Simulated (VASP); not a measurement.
# Aluminum: melt and quench, part 4 of 8

Aim: melt Aluminum, cool it fast and look at the structure left behind. The start is a cell from a database of measured crystal structures.

VASP 6.6.1; PBEsol; plane waves and PAW (Al).

So far, mean temperature over the second half (K): step 3 (molecular dynamics, ensemble rescale, TEBEG 2000) 1993.

**4. Molecular dynamics, ensemble langevin, TEBEG 2000**

INCAR

```
SYSTEM = Al
PREC = Normal
ENCUT = 220
EDIFF = 1E-04
NELM = 120
ISMEAR = -1
SIGMA = 0.1723
LREAL = Auto
ALGO = VeryFast
GGA = PS
LWAVE = .FALSE.
LCHARG = .FALSE.
KPAR = 4
IBRION = 0
NSW = 300
POTIM = 2
TEBEG = 2000
TEEND = 300
ISYM = 0
ISIF = 2
NELMIN = 4
MAXMIX = 40
NBLOCK = 1
RANDOM_SEED = 757307 0 0
NWRITE = 1
MDALGO = 3
LANGEVIN_GAMMA = 10
```

POSCAR

```
Al
   1.00000000000000
     0.0000000000000000    6.0875656656999997    6.0875656656999997
     6.0875656656999997    0.0000000000000000    6.0875656656999997
     8.1167542210000008    8.1167542210000008    0.0000000000000000
  Al
    36
Direct
     0.9701051277313656    0.0023641927196610    0.9243992006945130
     0.0237970091206937    0.1048771624242500    0.2117346201375797
     0.8276263886346811    0.1707296908087403    0.4650789698894460
     0.0726529608913483    0.9814636723034403    0.6821648753802165
     0.0137798048960245    0.3617275385066664    0.9374755740879206
     0.9829203160822703    0.4142714855520677    0.2091420492909587
     0.1634558654503361    0.3287298252906825    0.4062898655204728
     0.0075144601019662    0.3235452335582723    0.7029504036267422
     0.9030558423505424    0.7027868643865212    0.0070922480405822
     0.0466376431347943    0.7583714893171338    0.2057479259650359
     0.0509715938039937    0.6150745104029735    0.4693037037554630
     0.9231469855207182    0.7555741917283348    0.7590985519530885
     0.2678837926391510    0.9596596796016290    0.0230609545903494
     0.2220792889797928    0.0176085784501354    0.3641695642714208
     0.4329634819047620    0.1380631732016397    0.4369738931791257
     0.3210059310797683    0.9985041062111847    0.7610485377187726
     0.3472684970792537    0.2110291981279312    0.0489975129474589
     0.4342942269236515    0.3700499625778891    0.1566688479930974
     0.5062094329230860    0.3468976209759158    0.5040742532850673
     0.3320414450494307    0.2889562902008486    0.7623157269329142
     0.3203752742568954    0.6365655873696614    0.9806988513568304
     0.3375105685415759    0.6631400085537846    0.2530134241483931
     0.2778965593547723    0.6423642039820869    0.5606203504668779
     0.2822670056394262    0.6170837491525619    0.7990170549560698
     0.5633077104682138    0.8337073918810635    0.2041965000096067
     0.7288902312135964    0.0520956377915163    0.1637284292051254
     0.7387900359747466    0.9258731780960449    0.4515472400402988
     0.6408182557298928    0.0152172608382239    0.6649582418450736
     0.7310601997041064    0.3214845234843888    0.9368848653711156
     0.6647445357686449    0.4608876504470806    0.2185108707542847
     0.6708232805218344    0.3333935831241056    0.7131230190557328
     0.6251298192331147    0.0139802168410188    0.9000716737657548
     0.5924179777414360    0.6759891339779486    0.9660252371004607
     0.8123279475151224    0.5665753192361774    0.4187527563608633
     0.4926930869230181    0.7525522697365337    0.5193930808672694
     0.6715374171159703    0.6388058191418854    0.7116711254360145

  0.13389986E-02 -0.46989703E-03  0.69643291E-02
 -0.35381569E-02 -0.82577647E-02 -0.10303642E-01
 -0.57551885E-02 -0.94760362E-02  0.52415603E-02
 -0.94763620E-02 -0.80665279E-02 -0.89815717E-02
  0.20587148E-02  0.39103557E-02  0.80909827E-02
  0.17929952E-01 -0.11407350E-01  0.22294186E-02
  0.55821648E-02  0.10781615E-01  0.32499234E-02
  0.14175268E-01  0.12677706E-01 -0.17461087E-02
  0.17160503E-02 -0.34746612E-02  0.36705167E-02
 -0.89290724E-02 -0.81457669E-02  0.44783808E-03
  0.29785147E-02  0.20802460E-01 -0.61269109E-03
 -0.57807451E-02  0.17140491E-01 -0.20118892E-01
  0.21355754E-02 -0.25374213E-02 -0.39520667E-02
 -0.43562569E-02  0.71070961E-02 -0.12079647E-02
  0.91041493E-03  0.40508922E-02  0.26632505E-02
  0.17294865E-02  0.75190811E-02 -0.35435596E-02
 -0.13170044E-01 -0.12325163E-01  0.63385743E-02
  0.67505215E-02 -0.43374427E-02 -0.77572735E-02
 -0.22049730E-02 -0.10591037E-01  0.77465205E-02
 -0.37605065E-03 -0.93390068E-02 -0.73749025E-02
  0.96875010E-02  0.40184594E-02  0.40674195E-02
  0.45243838E-02  0.76530651E-02 -0.46379654E-02
 -0.56310606E-03 -0.80132217E-02 -0.82374285E-02
  0.65202703E-02 -0.39327676E-02  0.88602016E-02
 -0.31677058E-02  0.50975263E-02 -0.94381971E-02
 -0.12403124E-02 -0.34287925E-03  0.84893662E-02
  0.98490565E-02 -0.47825699E-02 -0.68207267E-04
  0.66874002E-02 -0.18616433E-02  0.55380162E-03
  0.11092892E-02  0.28883706E-02  0.49326200E-03
 -0.41183734E-02  0.10605004E-01 -0.22709651E-02
 -0.14031499E-01 -0.55321513E-02  0.22890891E-01
 -0.17895475E-02 -0.93155022E-02 -0.48709283E-02
 -0.15875457E-01  0.12105113E-01  0.78966794E-02
  0.45853105E-02  0.47724520E-02 -0.70260966E-02
  0.20355037E-03 -0.42647213E-02 -0.42768023E-02
 -0.60995716E-02 -0.46561575E-02  0.65307270E-02

           1
   2.00000000000000
  0.10000000E+01  0.00000000E+00  0.00000000E+00  0.00000000E+00
  0.97095201E+00  0.38053640E-02  0.92364826E+00
  0.21329151E-01  0.10395988E+00  0.21155077E+00
  0.82787619E+00  0.17220194E+00  0.46255668E+00
  0.71409157E-01  0.97975668E+00  0.68111010E+00
  0.15413072E-01  0.36275247E+00  0.93721415E+00
  0.97846732E+00  0.41945693E+00  0.20967098E+00
  0.16484384E+00  0.32840958E+00  0.40790552E+00
  0.69816247E-02  0.32350440E+00  0.70647387E+00
  0.90280612E+00  0.70424249E+00  0.64233689E-02
  0.46839882E-01  0.75831638E+00  0.20358910E+00
  0.53798874E-01  0.61204594E+00  0.47230905E+00
  0.92360732E+00  0.74850402E+00  0.76297678E+00
  0.26646696E+00  0.95977811E+00  0.23498349E-01
  0.22376393E+00  0.15527070E-01  0.36465730E+00
  0.43391686E+00  0.13798478E+00  0.43725702E+00
  0.32137489E+00  0.99697096E+00  0.76262455E+00
  0.34844852E+00  0.21193164E+00  0.45075529E-01
  0.43119853E+00  0.37059709E+00  0.15792186E+00
  0.50610438E+00  0.34954771E+00  0.50154337E+00
  0.32935764E+00  0.28921716E+00  0.76202742E+00
  0.32011218E+00  0.63816499E+00  0.98188634E+00
  0.33726264E+00  0.66186419E+00  0.25508512E+00
  0.27531958E+00  0.64223487E+00  0.56057860E+00
  0.28200535E+00  0.62025632E+00  0.79824425E+00
  0.56311503E+00  0.83079926E+00  0.20559706E+00
  0.73043219E+00  0.53342759E-01  0.16248747E+00
  0.73637530E+00  0.92826550E+00  0.45217984E+00
  0.63950488E+00  0.16712579E-01  0.66548456E+00
  0.73143348E+00  0.32127330E+00  0.93731661E+00
  0.66679008E+00  0.45809600E+00  0.21958982E+00
  0.67597973E+00  0.33575767E+00  0.70789254E+00
  0.62309339E+00  0.14416356E-01  0.89930362E+00
  0.59831151E+00  0.67268997E+00  0.96458784E+00
  0.81120452E+00  0.56539041E+00  0.42077128E+00
  0.49125654E+00  0.75258372E+00  0.51941965E+00
  0.67284732E+00  0.63964151E+00  0.70954140E+00
  0.79483123E-03  0.14815249E-02 -0.79866331E-03
 -0.23593305E-02 -0.86316474E-03 -0.22753613E-03
 -0.17492661E-03  0.14138017E-02 -0.23197247E-02
 -0.13134001E-02 -0.18539984E-02 -0.91235683E-03
  0.17285251E-02  0.96608091E-03 -0.33510306E-03
 -0.45933707E-02  0.51766702E-02  0.50674852E-03
  0.17854473E-02 -0.50923304E-03  0.16305711E-02
 -0.62316245E-03 -0.40319172E-04  0.35770278E-02
 -0.23128309E-03  0.14802238E-02 -0.67172707E-03
  0.33829380E-03 -0.64263683E-04 -0.21495751E-02
  0.28984816E-02 -0.31159935E-02  0.29040799E-02
  0.45667766E-03 -0.69267020E-02  0.39044744E-02
 -0.14701879E-02  0.72168496E-04  0.51612619E-03
  0.16536941E-02 -0.20537103E-02  0.46541698E-03
  0.73365379E-03  0.10817387E-03  0.25490894E-03
  0.41469255E-03 -0.14458280E-02  0.16031387E-02
  0.12515917E-02  0.81707309E-03 -0.39490545E-02
 -0.31265105E-02  0.69674765E-03  0.11077422E-02
  0.33950357E-04  0.24978964E-02 -0.24421523E-02
 -0.27196927E-02  0.22796257E-03 -0.32720297E-03
 -0.94691797E-04  0.14520087E-02  0.12126976E-02
 -0.25636169E-03 -0.13155376E-02  0.20421173E-02
 -0.22624884E-02 -0.12732874E-03 -0.69028858E-04
 -0.26138726E-03  0.32319464E-02 -0.70767438E-03
 -0.18524113E-03 -0.28854134E-02  0.13846792E-02
  0.15695739E-02  0.13088373E-02 -0.13656731E-02
 -0.26093311E-02  0.25317680E-02  0.70580000E-03
 -0.12416379E-02  0.16774216E-02  0.33043577E-03
  0.48354212E-03 -0.32660099E-03  0.46127960E-03
  0.19327492E-02 -0.26704638E-02  0.10977054E-02
  0.51573808E-02  0.23562948E-02 -0.51808702E-02
 -0.21046197E-02  0.50164609E-03 -0.79359398E-03
  0.57438797E-02 -0.32804117E-02 -0.14207387E-02
 -0.11570664E-02 -0.11045358E-02  0.20376249E-02
 -0.15119644E-02 -0.17556199E-03  0.42563214E-04
  0.13196896E-02  0.76082018E-03 -0.21144627E-02
  0.00000000E+00  0.00000000E+00  0.00000000E+00
  0.00000000E+00  0.00000000E+00  0.00000000E+00
  0.00000000E+00  0.00000000E+00  0.00000000E+00
  0.00000000E+00  0.00000000E+00  0.00000000E+00
  0.00000000E+00  0.00000000E+00  0.00000000E+00
  0.00000000E+00  0.00000000E+00  0.00000000E+00
  0.00000000E+00  0.00000000E+00  0.00000000E+00
  0.00000000E+00  0.00000000E+00  0.00000000E+00
  0.00000000E+00  0.00000000E+00  0.00000000E+00
  0.00000000E+00  0.00000000E+00  0.00000000E+00
  0.00000000E+00  0.00000000E+00  0.00000000E+00
  0.00000000E+00  0.00000000E+00  0.00000000E+00
  0.00000000E+00  0.00000000E+00  0.00000000E+00
  0.00000000E+00  0.00000000E+00  0.00000000E+00
  0.00000000E+00  0.00000000E+00  0.00000000E+00
  0.00000000E+00  0.00000000E+00  0.00000000E+00
  0.00000000E+00  0.00000000E+00  0.00000000E+00
  0.00000000E+00  0.00000000E+00  0.00000000E+00
  0.00000000E+00  0.00000000E+00  0.00000000E+00
  0.00000000E+00  0.00000000E+00  0.00000000E+00
  0.00000000E+00  0.00000000E+00  0.00000000E+00
  0.00000000E+00  0.00000000E+00  0.00000000E+00
  0.00000000E+00  0.00000000E+00  0.00000000E+00
  0.00000000E+00  0.00000000E+00  0.00000000E+00
  0.00000000E+00  0.00000000E+00  0.00000000E+00
  0.00000000E+00  0.00000000E+00  0.00000000E+00
  0.00000000E+00  0.00000000E+00  0.00000000E+00
  0.00000000E+00  0.00000000E+00  0.00000000E+00
  0.00000000E+00  0.00000000E+00  0.00000000E+00
  0.00000000E+00  0.00000000E+00  0.00000000E+00
  0.00000000E+00  0.00000000E+00  0.00000000E+00
  0.00000000E+00  0.00000000E+00  0.00000000E+00
  0.00000000E+00  0.00000000E+00  0.00000000E+00
  0.00000000E+00  0.00000000E+00  0.00000000E+00
  0.00000000E+00  0.00000000E+00  0.00000000E+00
  0.00000000E+00  0.00000000E+00  0.00000000E+00
```

KPOINTS

```
Automatic mesh
0
Gamma
2 2 2
0 0 0
```

PAW data sets: Al (PBE family, release 64).

The run is started by

```
> mpirun -np 4 vasp_std
```

Output:

```text
[... set-up lines as in an earlier step ...]
 entering main loop
       N       E                     dE             d eps       ncg     rms          rms(c)
RMM:   1     0.274772601006E+03    0.27477E+03   -0.16410E+04   584   0.498E+02
RMM:   2    -0.380329276719E+02   -0.31281E+03   -0.30837E+03   584   0.112E+02
RMM:   3    -0.108644428244E+03   -0.70612E+02   -0.73393E+02   584   0.414E+01
RMM:   4    -0.126897023398E+03   -0.18253E+02   -0.17807E+02   584   0.244E+01
RMM:   5    -0.133595016137E+03   -0.66980E+01   -0.58113E+01   584   0.123E+01
RMM:   6    -0.136220218846E+03   -0.26252E+01   -0.21915E+01   584   0.724E+00
RMM:   7    -0.137326585639E+03   -0.11064E+01   -0.94305E+00   584   0.411E+00
RMM:   8    -0.137834688149E+03   -0.50810E+00   -0.43417E+00   584   0.260E+00
RMM:   9    -0.138226374019E+03   -0.39169E+00   -0.36019E+00  1348   0.157E+00
RMM:  10    -0.138293595998E+03   -0.67222E-01   -0.40561E-01  1292   0.499E-01
RMM:  11    -0.138300894329E+03   -0.72983E-02   -0.45396E-02  1074   0.207E-01
RMM:  12    -0.138302271484E+03   -0.13772E-02   -0.12289E-02  1039   0.883E-02    0.127E+01
RMM:  13    -0.136544163345E+03    0.17581E+01   -0.29209E+00  2013   0.253E+00    0.700E+00
RMM:  14    -0.136082606091E+03    0.46156E+00   -0.67892E-01  1790   0.141E+00    0.165E+00
RMM:  15    -0.136040217126E+03    0.42389E-01   -0.23409E-02  1235   0.333E-01    0.441E-01
RMM:  16    -0.136034075653E+03    0.61415E-02   -0.10024E-02  1215   0.202E-01    0.261E-01
RMM:  17    -0.136033553360E+03    0.52229E-03   -0.21320E-03  1242   0.101E-01    0.964E-02
RMM:  18    -0.136033488588E+03    0.64772E-04   -0.57381E-04   895   0.492E-02
      1 T=  2096. E= -.12628058E+03 F= -.13603349E+03 E0= -.13546801E+03  EK= 0.97529E+01 SP= 0.00E+00 SK= 0.00E+00
[... from here on, the cycles between the ionic steps are left out ...]
      2 T=  2261. E= -.12564112E+03 F= -.13616022E+03 E0= -.13559724E+03  EK= 0.10519E+02 SP= 0.00E+00 SK= 0.00E+00
      8 T=  2171. E= -.12568575E+03 F= -.13578965E+03 E0= -.13524106E+03  EK= 0.10104E+02 SP= 0.00E+00 SK= 0.00E+00
     15 T=  2054. E= -.12466281E+03 F= -.13422080E+03 E0= -.13366922E+03  EK= 0.95580E+01 SP= 0.00E+00 SK= 0.00E+00
     22 T=  1695. E= -.12567500E+03 F= -.13356420E+03 E0= -.13300860E+03  EK= 0.78892E+01 SP= 0.00E+00 SK= 0.00E+00
     29 T=  2182. E= -.12664014E+03 F= -.13679597E+03 E0= -.13624516E+03  EK= 0.10156E+02 SP= 0.00E+00 SK= 0.00E+00
     36 T=  2162. E= -.12600146E+03 F= -.13606355E+03 E0= -.13549332E+03  EK= 0.10062E+02 SP= 0.00E+00 SK= 0.00E+00
     43 T=  2274. E= -.12455712E+03 F= -.13514037E+03 E0= -.13456114E+03  EK= 0.10583E+02 SP= 0.00E+00 SK= 0.00E+00
     50 T=  2132. E= -.12527816E+03 F= -.13519982E+03 E0= -.13460617E+03  EK= 0.99217E+01 SP= 0.00E+00 SK= 0.00E+00
     57 T=  1929. E= -.12632859E+03 F= -.13530416E+03 E0= -.13471532E+03  EK= 0.89756E+01 SP= 0.00E+00 SK= 0.00E+00
     64 T=  1823. E= -.12664973E+03 F= -.13513455E+03 E0= -.13457888E+03  EK= 0.84848E+01 SP= 0.00E+00 SK= 0.00E+00
     71 T=  2036. E= -.12648794E+03 F= -.13596258E+03 E0= -.13539994E+03  EK= 0.94746E+01 SP= 0.00E+00 SK= 0.00E+00
     78 T=  1918. E= -.12797410E+03 F= -.13689719E+03 E0= -.13632628E+03  EK= 0.89231E+01 SP= 0.00E+00 SK= 0.00E+00
     85 T=  1900. E= -.12811271E+03 F= -.13695196E+03 E0= -.13636822E+03  EK= 0.88392E+01 SP= 0.00E+00 SK= 0.00E+00
     92 T=  1850. E= -.12751513E+03 F= -.13612460E+03 E0= -.13553234E+03  EK= 0.86095E+01 SP= 0.00E+00 SK= 0.00E+00
     99 T=  1403. E= -.12902372E+03 F= -.13555025E+03 E0= -.13495486E+03  EK= 0.65265E+01 SP= 0.00E+00 SK= 0.00E+00
    106 T=  1319. E= -.12963555E+03 F= -.13577485E+03 E0= -.13520360E+03  EK= 0.61393E+01 SP= 0.00E+00 SK= 0.00E+00
    113 T=  1556. E= -.12915089E+03 F= -.13639015E+03 E0= -.13583800E+03  EK= 0.72393E+01 SP= 0.00E+00 SK= 0.00E+00
    120 T=  1559. E= -.12954120E+03 F= -.13679353E+03 E0= -.13623812E+03  EK= 0.72523E+01 SP= 0.00E+00 SK= 0.00E+00
    127 T=  1469. E= -.13059023E+03 F= -.13742725E+03 E0= -.13688611E+03  EK= 0.68370E+01 SP= 0.00E+00 SK= 0.00E+00
    134 T=  1460. E= -.13104739E+03 F= -.13784252E+03 E0= -.13729896E+03  EK= 0.67951E+01 SP= 0.00E+00 SK= 0.00E+00
    141 T=  1531. E= -.13111242E+03 F= -.13823714E+03 E0= -.13768250E+03  EK= 0.71247E+01 SP= 0.00E+00 SK= 0.00E+00
    148 T=  1408. E= -.13135820E+03 F= -.13790903E+03 E0= -.13735038E+03  EK= 0.65508E+01 SP= 0.00E+00 SK= 0.00E+00
    155 T=  1250. E= -.13221174E+03 F= -.13802791E+03 E0= -.13746602E+03  EK= 0.58162E+01 SP= 0.00E+00 SK= 0.00E+00
    162 T=  1230. E= -.13327027E+03 F= -.13899274E+03 E0= -.13844045E+03  EK= 0.57225E+01 SP= 0.00E+00 SK= 0.00E+00
    169 T=  1092. E= -.13390772E+03 F= -.13899018E+03 E0= -.13842431E+03  EK= 0.50825E+01 SP= 0.00E+00 SK= 0.00E+00
    176 T=   996. E= -.13401296E+03 F= -.13864935E+03 E0= -.13808249E+03  EK= 0.46364E+01 SP= 0.00E+00 SK= 0.00E+00
    183 T=  1115. E= -.13334649E+03 F= -.13853302E+03 E0= -.13797167E+03  EK= 0.51865E+01 SP= 0.00E+00 SK= 0.00E+00
    190 T=  1044. E= -.13362981E+03 F= -.13848902E+03 E0= -.13791262E+03  EK= 0.48592E+01 SP= 0.00E+00 SK= 0.00E+00
    197 T=  1268. E= -.13355107E+03 F= -.13945052E+03 E0= -.13887766E+03  EK= 0.58995E+01 SP= 0.00E+00 SK= 0.00E+00
    204 T=  1256. E= -.13379736E+03 F= -.13964173E+03 E0= -.13908192E+03  EK= 0.58444E+01 SP= 0.00E+00 SK= 0.00E+00
    211 T=  1145. E= -.13479185E+03 F= -.14011798E+03 E0= -.13956807E+03  EK= 0.53261E+01 SP= 0.00E+00 SK= 0.00E+00
    218 T=  1241. E= -.13470629E+03 F= -.14047900E+03 E0= -.13993145E+03  EK= 0.57727E+01 SP= 0.00E+00 SK= 0.00E+00
    225 T=  1117. E= -.13531533E+03 F= -.14051469E+03 E0= -.13997081E+03  EK= 0.51994E+01 SP= 0.00E+00 SK= 0.00E+00
    232 T=  1060. E= -.13594573E+03 F= -.14088057E+03 E0= -.14034729E+03  EK= 0.49348E+01 SP= 0.00E+00 SK= 0.00E+00
    239 T=   830. E= -.13699464E+03 F= -.14085789E+03 E0= -.14031939E+03  EK= 0.38632E+01 SP= 0.00E+00 SK= 0.00E+00
    246 T=   844. E= -.13672993E+03 F= -.14065874E+03 E0= -.14012386E+03  EK= 0.39288E+01 SP= 0.00E+00 SK= 0.00E+00
    253 T=   834. E= -.13701216E+03 F= -.14089333E+03 E0= -.14036961E+03  EK= 0.38812E+01 SP= 0.00E+00 SK= 0.00E+00
    260 T=   798. E= -.13759885E+03 F= -.14131002E+03 E0= -.14078987E+03  EK= 0.37112E+01 SP= 0.00E+00 SK= 0.00E+00
    267 T=   817. E= -.13792240E+03 F= -.14172284E+03 E0= -.14120564E+03  EK= 0.38004E+01 SP= 0.00E+00 SK= 0.00E+00
    274 T=   689. E= -.13816633E+03 F= -.14137244E+03 E0= -.14085619E+03  EK= 0.32061E+01 SP= 0.00E+00 SK= 0.00E+00
    281 T=   645. E= -.13820353E+03 F= -.14120629E+03 E0= -.14068985E+03  EK= 0.30028E+01 SP= 0.00E+00 SK= 0.00E+00
    288 T=   648. E= -.13857737E+03 F= -.14159503E+03 E0= -.14107293E+03  EK= 0.30177E+01 SP= 0.00E+00 SK= 0.00E+00
    295 T=   569. E= -.13929323E+03 F= -.14194253E+03 E0= -.14141667E+03  EK= 0.26493E+01 SP= 0.00E+00 SK= 0.00E+00
    299 T=   551. E= -.13955046E+03 F= -.14211334E+03 E0= -.14158889E+03  EK= 0.25629E+01 SP= 0.00E+00 SK= 0.00E+00
 bond charge predicted
 prediction of wavefunctions
       N       E                     dE             d eps       ncg     rms          rms(c)
RMM:   1    -0.142152104672E+03   -0.38766E-01   -0.26352E-02  1168   0.465E-01    0.526E-02
RMM:   2    -0.142152169917E+03   -0.65245E-04   -0.14716E-03  1196   0.128E-01    0.224E-02
RMM:   3    -0.142152179756E+03   -0.98391E-05   -0.21543E-04   844   0.434E-02    0.149E-02
RMM:   4    -0.142152181668E+03   -0.19117E-05   -0.37698E-05   665   0.182E-02
    300 T=   543. E= -.13962338E+03 F= -.14215218E+03 E0= -.14162858E+03  EK= 0.25288E+01 SP= 0.00E+00 SK= 0.00E+00
 bond charge predicted
 prediction of wavefunctions
 wavefunctions rotated
```

Wall time 53 min (4 MPI ranks of AMD EPYC 7R43, shared host); peak memory 1.3 GiB.

**Rerun: the k mesh of a metal's dynamics**

The dynamics in step 4 has a 2×2×2 mesh on 36 atoms. A supercell needs fewer k points than a small cell, but a metal's forces depend on its Fermi surface, which so few points may not resolve. VASP doesn't warn of that. Single points on the positions of the run's POSCAR and of its CONTCAR, with a tighter EDIFF, measure it:

| k mesh | r.m.s. force error at CONTCAR (meV/Å) | energy at CONTCAR less that at POSCAR (meV/atom) | wall time |
| --- | --- | --- | --- |
| 2×2×2 | 44.5 | -172.4 | 42 s on 4 ranks, 2 runs |
| 3×3×3 | 16.3 | -165.5 | 1.9 min on 4 ranks, 2 runs |
| 4×4×4 | 8.2 | -166.2 | 3.4 min on 4 ranks, 2 runs |
| 5×5×5 | 4.1 | -166.2 | 4 min on 4 ranks, 2 runs |
| 6×6×6 | reference | -166.1 | 5.6 min on 8 ranks, 2 runs |

On the first mesh the force components are off by 44 meV/Å (8.8 % of the r.m.s. force), and the energy difference by 6.3 meV/atom. On 4×4×4 those errors are 8.2 meV/Å (1.6 % of the r.m.s. force) and 0.2 meV/atom.

Below, "first run" is the dynamics in step 4. The rerun repeats the dynamics from the same start on the 4×4×4 mesh. Changes from the first run's INCAR to the rerun's:

```diff
-KPAR = 4
+KPAR = 32
```

The rerun's KPOINTS:

```
Automatic mesh
0
Gamma
4 4 4
0 0 0
```

KPAR sets how the ranks divide the work, and VASP may round the number of bands up to suit it. The runs side by side (means are over each run's second half):

| run | k mesh | mean temperature (K) | mean potential energy above the first step (meV/atom) | wall time |
| --- | --- | --- | --- | --- |
| first run | 2×2×2 | 977 | -116.3 | 53 min on 4 ranks |
| the same again | 2×2×2 | 977 | -116.3 | 12 min on 16 ranks |
| rerun | 4×4×4 | 998 | -98.3 | 40 min on 32 ranks |

The first run was on 4 MPI ranks of AMD EPYC 7R43 (Zen 3), shared host. The later ones used another build of VASP 6.6.1, on AMD EPYC (Zen 3 and Zen 4) in virtual machines on shared hosts, so their times compare only roughly.

The mean temperature goes from 977 to 998 K and the mean potential energy above the first step goes from -116.3 to -98.3 meV/atom. Values from runs this short scatter by chance, so the single points are the cleaner test. An error of the size that they show can bias averages and structure, though runs this short can't measure by how much. Later steps weren't repeated from the new trajectory.

(Continued in part 5 of 8.)

[Lines on the potential files, build, host, timing and source positions are cut from VASP's logs without a mark.]

[Logs are printed without paths, hosts, clocks, repeated set-up lines and the standing remarks that a program may print on its own settings, such as how far it seeks lower states.]

[Hosts, paths, dates, database ids (printed as entryN), source tags and the programs' standing remarks are cut or masked in the printed files.]

[Runs that stopped without an error message from VASP are left out.]
